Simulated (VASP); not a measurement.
MgO, 4 atoms in the cell. Symmetry: P6_3/mmc, No. 194, hexagonal system. Conventional cell: a = 3.518 Å, b = 3.518 Å, c = 4.216 Å, α = 90.00°, β = 90.00°, γ = 120.00°. Mg (site symmetry -6m2) has 5 O at 2.03 to 2.11 Å within 2.7 Å. O (site symmetry -6m2) has 5 Mg at 2.03 to 2.11 Å within 2.7 Å.  This cell differs from its parent crystal: functional LDA, strained.

```yaml
Program: VASP 6.6.1
Task: single point
Functional: LDA
Potentials_or_basis: VASP PAW LDA potentials, release 64 (Mg_sv, O)
Cutoff: 600 eV
k_mesh: 9 × 9 × 6
Occupations: gaussian, width 0.02 eV
Spin: no spin polarisation
Dipole_correction: no
Further_INCAR_settings: ALGO = Normal; EDIFF = 1e-06; NBANDS = 24
```

Potentials or basis: VASP PAW LDA potentials, release 64 (Mg_sv, O).

The run is started by

```bash
$ cat potpaw_LDA.64/Mg_sv/POTCAR potpaw_LDA.64/O/POTCAR > POTCAR
$ mpirun -np 1 vasp_std > vasp.out
```

Hardware: 1 thread of AMD EPYC 9R14 (Zen 4), with other jobs on the host.

Estimate the wall time of this run.

Wall time 35 s on 1 thread of AMD EPYC 9R14 (Zen 4), with other jobs on the host, peak memory 0.15 GiB. Counts: scf iterations 13, k points 48.

Checking the settings:

There is a fault in the input of the VASP run above. ENCUT = 600 eV leaves little margin over the default cutoff (ENMAX) of the Mg_sv potential. An incomplete basis shows most in the stress, where it acts as a false pressure (Pulay stress), and so also in a relaxed cell. The usual choice for stresses is about 1.3 times the largest ENMAX.

So the calculation was run again with this line in the INCAR, and nothing else changed:

```
ENCUT = 650
```

|  | first run | second run |
| --- | --- | --- |
| pressure (GPa) | -7.02 | -7.32 |

With the change the pressure falls by 0.30 GPa. As far as this setting goes, the second run's values are the better ones. The other settings and the input cell are as before, and weren't tested.

Both runs used VASP 6.6.1, the later one in a build with local bug fixes that don't change this comparison. The second took 31 s on one core of an Intel Xeon 6975P-C, on a shared host.
